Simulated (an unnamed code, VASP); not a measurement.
Timings for CaGaSiH: PBE, G₀W₀@PBE and more

The system is a crystal of composition CaGaSiH. A run at the G₀W₀@PBE level (4 atoms, 4×4×3 k mesh) took 12 min in VASP, with 1 MPI rank on an AMD EPYC 9R45 (Zen 5).

Cell: 4 atoms, space group P3m1, edges of 4.091, 4.091 and 4.763 Å, angles of 90°, 90° and 120°, 17.26 Å³ per atom. Single points, computed with VASP 6.6.1. Settings: no spin polarisation.

Method        Basis                                         k mesh  Gap (eV)  Pressure (GPa)  Largest force (eV/Å)  Wall time  Hardware                                                 Notes
PBE           PAW (Ca_sv_GW, Ga_d_GW, H_GW, Si_GW), 500 eV  4×4×3   0.69      –               0.080                 33 s       1 MPI rank, AMD EPYC 9R45 (Zen 5)                        also forces and stress
r²SCAN        PAW (Ca_sv, Ga_d, H, Si), 550 eV              6×6×4   0.49      −1.0            0.131                 88 s       1 MPI rank, Intel Xeon                                   also forces, stress and fields on a grid
B3LYP         PAW (Ca_sv, Ga_d, H, Si), 400 eV              4×4×3   1.77      1.3             0.057                 12 min     1 MPI rank, AMD EPYC (Zen 5)                             also forces and stress
B3LYP         PAW (Ca_sv, Ga_d, H, Si), 400 eV              6×6×4   1.37      1.3             0.071                 89 min     1 MPI rank, AMD EPYC (Zen 5)                             also forces and stress
HSE06         PAW (Ca_sv, Ga_d, H, Si), 400 eV              3×3×2   1.01      −0.6            0.096                 2.0 min    1 MPI rank, Intel Xeon Platinum 8488C (Sapphire Rapids)  also forces and stress
PBE0          PAW (Ca_sv, Ga_d, H, Si), 400 eV              4×4×3   1.89      −0.9            0.087                 12 min     1 MPI rank, AMD EPYC (Zen 5)                             also forces and stress
G₀W₀@PBE      PAW (Ca_sv_GW, Ga_d_GW, H_GW, Si_GW), 500 eV  4×4×3   1.29      –               –                     12 min     1 MPI rank, AMD EPYC 9R45 (Zen 5)                        319 bands; screening to 120 eV; PRECFOCK = Fast
evGW@PBEsol   PAW (Ca_sv_GW, Ga_d_GW, H_GW, Si_GW), 450 eV  4×4×3   1.45      –               –                     44 min     1 MPI rank, Intel Xeon Platinum 8488C (Sapphire Rapids)  440 bands; screening to 150 eV; 4 iterations; PRECFOCK = Fast
evGW₀@PBEsol  PAW (Ca_sv_GW, Ga_d_GW, H_GW, Si_GW), 500 eV  4×4×3   1.38      –               –                     29 min     1 MPI rank, AMD EPYC 9R14 (Zen 4)                        220 bands; screening to 120 eV; 4 iterations; PRECFOCK = Fast

No ratio to PBE is drawn for the higher levels, since the runs differ in hardware or settings. The 1.29 eV of G₀W₀@PBE is a quasiparticle gap; its starting point has 0.69 eV. The times of r²SCAN, B3LYP (4×4×3 mesh), B3LYP (6×6×4 mesh), HSE06 and PBE0 include a first step with PBE, which took 28 s, 10 s, 15 s, 5.6 s and 7.8 s. Of the 29 min for evGW₀@PBEsol, the GW step itself took 27 min.

Another cell: 4 atoms, space group P3m1, edges of 4.068, 4.068 and 4.751 Å, angles of 90°, 90° and 120°, 17.02 Å³ per atom. Single points, computed with the unnamed code. Settings: no spin polarisation.

Method      Basis        k mesh   Gap (eV)  Pressure (GPa)  Largest force (eV/Å)  Hardware                                            Notes
PBE         PAW, 420 eV  12×12×6  0.26      1.2             0.175                 2 threads, Arm Neoverse V2                          also forces, stress and bands on a path
r²SCAN      PAW, 500 eV  6×6×4    0.48      0.0             0.007                 2 threads, Arm Neoverse V2                          also forces and stress
HSE06       PAW, 420 eV  6×6×4    0.75      0.6             0.086                 4 threads, Arm Neoverse N1                          also forces, stress and bands on a path
HSE06       PAW, 420 eV  6×6×4    0.75      0.6             0.086                 1 × NVIDIA H100 + 2 threads, AMD EPYC 7R13 (Zen 3)  also forces, stress, bands on a path and fields on a grid
G₀W₀@HSE06  PAW, 420 eV  6×6×4    1.03      –               –                     2 threads, Arm Neoverse V2                          256 empty bands; screening to 140 eV; contour deformation

No ratio to PBE is drawn for the higher levels, since the runs differ in hardware or settings. The 1.03 eV of G₀W₀@HSE06 is a quasiparticle gap; its starting point has 0.75 eV.

Starting cell: 4 atoms, space group P3m1, edges of 4.091, 4.091 and 4.763 Å, angles of 90°, 90° and 120°, 17.26 Å³ per atom. Relaxations of cell and atoms, computed with VASP 6.6.1. Settings: no spin polarisation.

Method  Basis                             k mesh   Relaxed volume (Å³/atom)  Gap (eV)  Wall time  Hardware
PBEsol  PAW (Ca_sv, Ga_d, H, Si), 500 eV  12×12×8  16.49                     0.06      8.8 min    1 MPI rank, Intel Xeon
r²SCAN  PAW (Ca_sv, Ga_d, H, Si), 550 eV  6×6×6    17.04                     0.49      13 min     1 MPI rank, Intel Xeon Platinum 8559C (Emerald Rapids)

No cost ratio is given, since the runs differ in hardware and settings. The time of r²SCAN includes a first relaxation with PBE, which took 3.4 min.

Each step of the G₀W₀@PBE run was launched with:
    mpirun -np 1 vasp_std > vasp.out

Each time is the wall time of a single run on a shared host, where other jobs can slow it. The unnamed code was a development build of December 2026. Gaps are read on the k mesh, which can miss the band edges. The results hold for the settings shown, and need not be converged.

Refining the calculation:

The output of some of the VASP runs behind these results holds a warning:

```
Automatic setting of frequency mesh for GW failed. Frequency mesh
properly not suitable for determining QP energies. Consider
increasing number of kpoints.
```

The frequency grid is too coarse. The warning speaks of k-points, but it appears when OMEGAMAX/NOMEGA is more than about half the Kohn–Sham gap, and a denser frequency grid ends it on the same k mesh.

Each run in the table below was done again with the change shown and all else as before, and then once more to test whether that is enough. The warning no longer appears. Rows with the same label are different runs. No other runs are compared here.

| run | change | quantity | first run | second run | third run |
| --- | --- | --- | --- | --- | --- |
| CaGaSiH, PBEsol, 4×4×3 mesh | NOMEGA 48 → 112, OMEGAMAX default → 30, then NOMEGA 208 | quasiparticle gap (eV) | 1.38 | 1.31 | 1.29 |
| CaGaSiH, PBE, 4×4×3 mesh | NOMEGA 48 → 96, OMEGAMAX default → 30, then NOMEGA 192 | quasiparticle gap (eV) | 1.29 | 1.23 | 1.21 |
| CaGaSiH, PBEsol, 4×4×3 mesh | NOMEGA 64 → 112, OMEGAMAX default → 30, then NOMEGA 208 | quasiparticle gap (eV) | 1.45 | 1.42 | 1.41 |

The first change moves the values by up to 0.07 eV, and the next by up to 0.02 eV, which is a guide to the uncertainty that this setting still leaves. The k mesh, the bands and the response cutoff are unchanged, so this says nothing about their convergence.

All runs used VASP 6.6.1, the later ones in a build with local bug fixes that don't change this comparison. The second runs took 24 min to 75 min each on one core of an Intel Xeon, on a shared host.

One of the unnamed-code runs was launched with `dft run input.yaml --threads 2 --pin off --max-ram 2764MiB --backend cpu --events-out ev --progress --plain --runs-dir out`.
